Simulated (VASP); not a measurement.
# BN (P6_3/mmc) in VASP: dielectric tensor with r2SCAN

Aim: the dielectric tensor of BN with r2SCAN.

All numbers are computed with VASP 6.6.1; they aren't measurements. Logs are shortened: lines on timing, memory, paths and dates and some standing lists are left out, and cuts for length are marked.

## 1. The cell of the first run

It takes space group P6_3/mmc (No. 194, hexagonal). The conventional cell has a = 2.491 Å, b = 2.491 Å, c = 4.001 Å, α = 90.00°, β = 90.00°, γ = 120.00°. B (site symmetry -3m) has 6 N at 1.75 Å and 2 B at 2.00 Å within 2.3 Å. Within 2.3 Å of N (site symmetry -6m2) lie 6 B at 1.75 Å.

## 2. Dielectric tensor, r2SCAN

The input, INCAR:

```
SYSTEM = BN
PREC = Accurate ; ENCUT = 520
EDIFF = 1E-8 ; ISMEAR = 0
SIGMA = 0.01 ; LREAL = .False.
LASPH = .True. ; NELM = 80
ALGO = Normal ; ISIF = 2
LWAVE = .False. ; LCHARG = .False.
METAGGA = R2SCAN ; LMIXTAU = .True.
LCALCEPS = .True.
```

The input, KPOINTS:

```
regular mesh
0
Gamma
  9 9 6
  0 0 0
```

The input, POSCAR:

```
BN
1.0
    2.4913353523      0.0000000000      0.0000000000
   -1.2456676762      2.1575597044      0.0000000000
    0.0000000000      0.0000000000      4.0010591823
B N
2 2
Direct
    0.0000000000      0.0000000000      0.0000000000
    0.0000000000      0.0000000000      0.5000000000
    0.3333333333      0.6666666667      0.2500000000
    0.6666666667      0.3333333333      0.7500000000
```

Potentials or basis: VASP PAW PBE potentials, release 64 (B, N).

The run is started by

```
cat potpaw_PBE.64/B/POTCAR potpaw_PBE.64/N/POTCAR > POTCAR
mpirun -np 1 vasp_std > vasp.out
```

OUTCAR:

```text
SYSTEM = BN
   PREC = Accurate
   ENCUT = 520
   EDIFF = 1E-8
   ISMEAR = 0
   LREAL = .False.
   LASPH = .True.
   NELM = 80
   ISIF = 2
   METAGGA = R2SCAN

 ion  position               nearest neighbor table
   1  0.000  0.000  0.000-   3 1.75   4 1.75   3 1.75   4 1.75   4 1.75   3 1.75   2 2.00   2 2.00

   2  0.000  0.000  0.500-   3 1.75   4 1.75   3 1.75   4 1.75   4 1.75   3 1.75   1 2.00   1 2.00

   3  0.333  0.667  0.250-   1 1.75   2 1.75   1 1.75   2 1.75   1 1.75   2 1.75
   4  0.667  0.333  0.750-   1 1.75   2 1.75   1 1.75   2 1.75   1 1.75   2 1.75

  LATTYP: Found a hexagonal cell.
 ALAT       =     2.4913353523
 C/A-ratio  =     1.6059898073

  Lattice vectors:

 A1 = (   2.4913353523,   0.0000000000,   0.0000000000)
 A2 = (  -1.2456676762,   2.1575597044,   0.0000000000)
 A3 = (   0.0000000000,   0.0000000000,   4.0010591823)

Analysis of symmetry for initial positions (statically):
=====================================================================
 Subroutine PRICEL returns:
 Original cell was already a primitive cell.

 Routine SETGRP: Setting up the symmetry group for a
 hexagonal supercell.

 Subroutine GETGRP returns: Found 24 space group operations
 (whereof 12 operations were pure point group operations)
 out of a pool of 24 trial point group operations.

The static configuration has the point symmetry D_3d.
 The point group associated with its full space group is D_6h.

Analysis of symmetry for dynamics (positions and initial velocities):
=====================================================================
 Subroutine PRICEL returns:
 Original cell was already a primitive cell.

 Routine SETGRP: Setting up the symmetry group for a
 hexagonal supercell.

 Subroutine GETGRP returns: Found 24 space group operations
 (whereof 12 operations were pure point group operations)
 out of a pool of 24 trial point group operations.

The dynamic configuration has the point symmetry D_3d.
 The point group associated with its full space group is D_6h.

 Subroutine INISYM returns: Found 24 space group operations
 (whereof 12 operations are pure point group operations),
 and found     1 'primitive' translations

----------------------------------------------------------------------------------------

                                     Primitive cell

  volume of cell :      21.5065

  direct lattice vectors                    reciprocal lattice vectors
     2.491335352  0.000000000  0.000000000     0.401391165  0.231743297  0.000000000
    -1.245667676  2.157559704  0.000000000     0.000000000  0.463486595  0.000000000
     0.000000000  0.000000000  4.001059182     0.000000000  0.000000000  0.249933819

  length of vectors
     2.491335352  2.491335352  4.001059182     0.463486595  0.463486595  0.249933819

  position of ions in fractional coordinates (direct lattice)
     0.000000000  0.000000000  0.000000000
     0.000000000  0.000000000  0.500000000
     0.333333333  0.666666667  0.250000000
     0.666666667  0.333333333  0.750000000

  ion indices of the primitive-cell ions
   primitive index   ion index
                 1           1
                 2           2
                 3           3
                 4           4

----------------------------------------------------------------------------------------

 KPOINTS: regular mesh

Automatic generation of k-mesh.
 Grid dimensions read from file:
 generate k-points for:    9    9    6

 Generating k-lattice:

  Cartesian coordinates                     Fractional coordinates (reciprocal lattice)
     0.044599018  0.025749255  0.000000000     0.111111111  0.000000000  0.000000000
     0.000000000  0.051498511  0.000000000     0.000000000  0.111111111  0.000000000
     0.000000000  0.000000000  0.041655636     0.000000000  0.000000000  0.166666667

  Length of vectors
     0.051498511  0.051498511  0.041655636

  Shift w.r.t. Gamma in fractional coordinates (k-lattice)
[... 57 lines left out ...]
   NFREE  =      0    steps in history (QN), initial steepest desc. (CG)
   ISIF   =      2    stress and relaxation
   ISYM   =      2    0-nonsym 1-usesym 2-fastsym
   POTIM  = 0.5000    time-step for ionic-motion
   TEBEG  =    0.0;   TEEND  =   0.0 temperature during run
   PSTRESS=    0.0 pullay stress
   NELECT =      16.0000    total number of electrons
   NUPDOWN=      -1.0000    fix difference up-down
   EMIN   =  10.00;   EMAX   =-10.00  energy-range for DOS
   EFERMI =   0.00;   METHOD = LEGACY
   ISMEAR =     0;   SIGMA  =   0.01  broadening in eV -4-tet -1-fermi 0-gaus
   EFERMI_NEDOS =   21; number of points for ismear=-14 and -15
   IALGO  =     38    algorithm
   IMIX   =      4    mixing-type and parameters
     AMIX     =   0.40;   BMIX     =  1.00
     AMIX_MAG =   1.60;   BMIX_MAG =  1.00
  volume/ion in A,a.u.               =       5.38        36.28
  Fermi-wavevector in a.u.,A,eV,Ry     =   1.483400  2.803219 29.939272  2.200474
  Thomas-Fermi vector in A             =   2.597066
   LORBIT       =      0    0 simple, 1 ext, 2 COOP (PROOUT), +10 PAW based schemes
   METAGGA = R2SCAN    functional components
   LHFCALC =     F    Hartree Fock is set to
   AEXX    =    0.0000 exact exchange contribution
   IVDW    =     0    specifies the selected vdW correction
   LEPSILON=     F    determine dielectric tensor
   LRPA    =     F    only Hartree local field effects (RPA)
   LRPA       =     F
 non-spin polarized calculation
 Gauss-broadening in eV      SIGMA  =   0.01
  energy-cutoff  :      520.00
  volume of cell :       21.51
 maximum number of plane-waves:       590
 NGX is ok and might be reduce to    20
   NGX =  9   NGY =  9   NGZ = 15

 Total electronic dipole moment: p[elc]=(     0.00792    -0.00000    -0.00000 ) |e| Angst

 Total electronic dipole moment: p[elc]=(     0.00000    -0.00000     0.00000 ) |e| Angst

 number of electron      15.9999997 magnetization

 Free energy of the ion-electron system (eV)
  ---------------------------------------------------
  ext. energy  EPLUGINS =         0.00000000
  ---------------------------------------------------
  free energy    TOTEN  =       -30.83708586 eV

  energy without entropy =      -30.83708586  energy(sigma->0) =      -30.83708586

 E-fermi :  10.0867     XC(G=0): -14.6234

 val. band max:       10.0104789455   @ k =   0.2222   0.0000   0.0000
 cond. band min:   10000.0000000000   @ k =   0.0000   0.0000   0.0000
 fundamental gap:   9989.9895210545
 Fermi energy:        10.0866650498

 k-point     1 :       0.0000    0.0000    0.0000
  band No.  band energies     occupation
      1     -13.4314      2.00000
      2      -8.1331      2.00000
      3      -2.6670      2.00000
      4       8.5956      2.00000
      5       8.5956      2.00000
      6       9.3278      2.00000
      7       9.3278      2.00000
      8       9.8932      2.00000
      9   10000.0000      0.00000
     10   10000.0000      0.00000
     11   10000.0000      0.00000
     12   10000.0000      0.00000
[... 331 lines left out ...]
 k-point    24 :       0.3333    0.3333    0.1667
  band No.  band energies     occupation
      1      -6.3431      2.00000
      2      -6.3431      2.00000
      3      -2.2070      2.00000
      4       0.5784      2.00000
      5       1.6421      2.00000
      6       1.6421      2.00000
      7       5.8934      2.00000
      8       5.8934      2.00000
      9   10000.0000      0.00000
     10   10000.0000      0.00000
     11   10000.0000      0.00000
     12   10000.0000      0.00000

 [... further k-points ...]

------------------------ aborting loop because EDIFF is reached ----------------------------------------

            Ionic dipole moment: p[ion]=(     0.00000     0.00000    -6.00159 ) |e| Angst

 Total electronic dipole moment: p[elc]=(     0.00000     0.00000     0.00901 ) |e| Angst

 MACROSCOPIC STATIC DIELECTRIC TENSOR (including local field effects)
 ------------------------------------------------------
           7.662797    -0.000000     0.000000
          -0.000000     7.662797     0.000000
           0.000000    -0.000000     8.579812
 ------------------------------------------------------

 PIEZOELECTRIC TENSOR (including local field effects) (e Angst)
          XX          YY          ZZ          XY          YZ          ZX
  --------------------------------------------------------------------------------
  x     0.00000     0.00000     0.00000     0.00000     0.00000     0.00000
  y     0.00000     0.00000     0.00000     0.00000     0.00000     0.00000
  z     0.00000     0.00000     0.00000     0.00000     0.00000     0.00000

 PIEZOELECTRIC TENSOR (including local field effects) (C/m^2)
          XX          YY          ZZ          XY          YZ          ZX
  --------------------------------------------------------------------------------
  x     0.00000     0.00000     0.00000     0.00000     0.00000     0.00000
  y     0.00000     0.00000     0.00000     0.00000     0.00000     0.00000
  z     0.00000     0.00000     0.00000     0.00000     0.00000     0.00000

 BORN EFFECTIVE CHARGES (including local field effects) (in |e|, cummulative output)
 ---------------------------------------------------------------------------------
 ion    1
    1     3.41830    -0.00000    -0.00000
    2    -0.00000     3.41830     0.00000
    3    -0.00000    -0.00000     3.99045
 ion    2
    1     3.41830    -0.00000     0.00000
    2    -0.00000     3.41830     0.00000
    3     0.00000     0.00000     3.99045
 ion    3
    1    -3.41830     0.00000     0.00000
    2     0.00000    -3.41830     0.00000
    3     0.00000     0.00000    -3.99045
 ion    4
    1    -3.41830     0.00000     0.00000
    2     0.00000    -3.41830     0.00000
    3     0.00000     0.00000    -3.99045

  FORCE on cell =-STRESS in cart. coord.  units (eV):
  Direction    XX          YY          ZZ          XY          YZ          ZX
  --------------------------------------------------------------------------------------
  -------------------------------------------------------------------------------------
  Total        0.0537310      0.0537310      0.0319132     -0.0000000      0.0000000     -0.0000000
  in kB        4.0028120      4.0028120      2.3774456     -0.0000000      0.0000000     -0.0000000
  external PRESSURE =       3.4610232 kB  Pullay stress =       0.0000000 kB

 VOLUME and BASIS-vectors are now :
 -----------------------------------------------------------------------------
  energy-cutoff  :      520.00
  volume of cell :       21.51
      direct lattice vectors                 reciprocal lattice vectors
     2.491335352  0.000000000  0.000000000     0.401391165  0.231743297  0.000000000
    -1.245667676  2.157559704  0.000000000     0.000000000  0.463486595  0.000000000
     0.000000000  0.000000000  4.001059182     0.000000000  0.000000000  0.249933819

 POSITION                                       TOTAL-FORCE (eV/Angst)
 -----------------------------------------------------------------------------------
      0.00000      0.00000      0.00000         0.000000      0.000000      0.000000
      0.00000      0.00000      2.00053         0.000000      0.000000      0.000000
     -0.00000      1.43837      1.00026        -0.000000      0.000000     -0.000000
      1.24567      0.71919      3.00079         0.000000      0.000000     -0.000000
 -----------------------------------------------------------------------------------
    total drift:                                0.000000     -0.000000      0.000000

  FREE ENERGIE OF THE ION-ELECTRON SYSTEM (eV)
  ---------------------------------------------------
  free  energy   TOTEN  =       -30.8370858649 eV

  energy  without entropy=      -30.8370858649  energy(sigma->0) =      -30.83708586
```

It took 26 min on 1 thread of Intel Xeon Platinum 8259CL at 2.50GHz (Skylake/Cascade Lake), shared host; peak memory 0.29 GiB.

What came out:

| Quantity | Value |
| --- | --- |
| Band gap on the k mesh | 1.85 eV (least direct gap 5.67 eV) |
| Electronic dielectric tensor (diagonal) | 7.66, 7.66, 8.58 |
| Born charges (mean of the diagonal) | B +3.61; N -3.61 e |

Electronic dielectric tensor:
```
7.66 0.00 0.00
0.00 7.66 0.00
0.00 0.00 8.58
```

Born effective charge tensors (e):
atom 1, B
```
3.42 0.00 0.00
0.00 3.42 0.00
0.00 0.00 3.99
```
atom 2, B
```
3.42 0.00 0.00
0.00 3.42 0.00
0.00 0.00 3.99
```
atom 3, N
```
-3.42  0.00  0.00
 0.00 -3.42  0.00
 0.00  0.00 -3.99
```
atom 4, N
```
-3.42  0.00  0.00
 0.00 -3.42  0.00
 0.00  0.00 -3.99
```

Dipole moments of the cell (e·Å, modulo the quantum; the electronic one includes what the last applied field induces): ionic 0.000, 0.000, -6.002; electronic 0.000, 0.000, 0.009

Caveat: the PAW data sets were made with another functional, which shifts forces and pressure a little.

Where the log of VASP gives a gap of about 10000 eV, its empty bands hold a placeholder energy. The results here don't use that gap.

Refining the calculation:

The output of the VASP run above holds a warning:

```
One or more components of EFIELD_PEAD are too large for comfort. In
all probability, you are too near to the onset of Zener tunneling.
Possible SOLUTIONS:
) Choose a smaller electric field.
) Use a less dense grid of k-points.
```

The finite field is too strong for this gap and k mesh. Near the onset of Zener tunnelling the polarised state is no longer stable, and the response needn't be linear. A weaker field also needs a tight EDIFF, as the signal shrinks with it.

The run was repeated with this line in the INCAR, and nothing else changed:

```
EFIELD_PEAD = 0.002 0.002 0.002
```

The warning no longer appears.

|  | first run | second run |
| --- | --- | --- |
| electronic dielectric constant, mean of the diagonal | 7.97 | 7.85 |
| largest Born charge in size, mean of the diagonal (e) | 3.61 | 3.52 |

With the change the largest Born charge falls by 0.09 e and the dielectric constant falls by 0.12 (1.5 %). The weaker field's signal is nearer the noise of the electronic convergence, so the difference is a guide to the uncertainty rather than a correction.

Both runs used VASP 6.6.1, the later one in a build with local bug fixes that don't change this comparison. The second took 9.0 min on one core of an Intel Xeon 6975P-C, on a shared host.
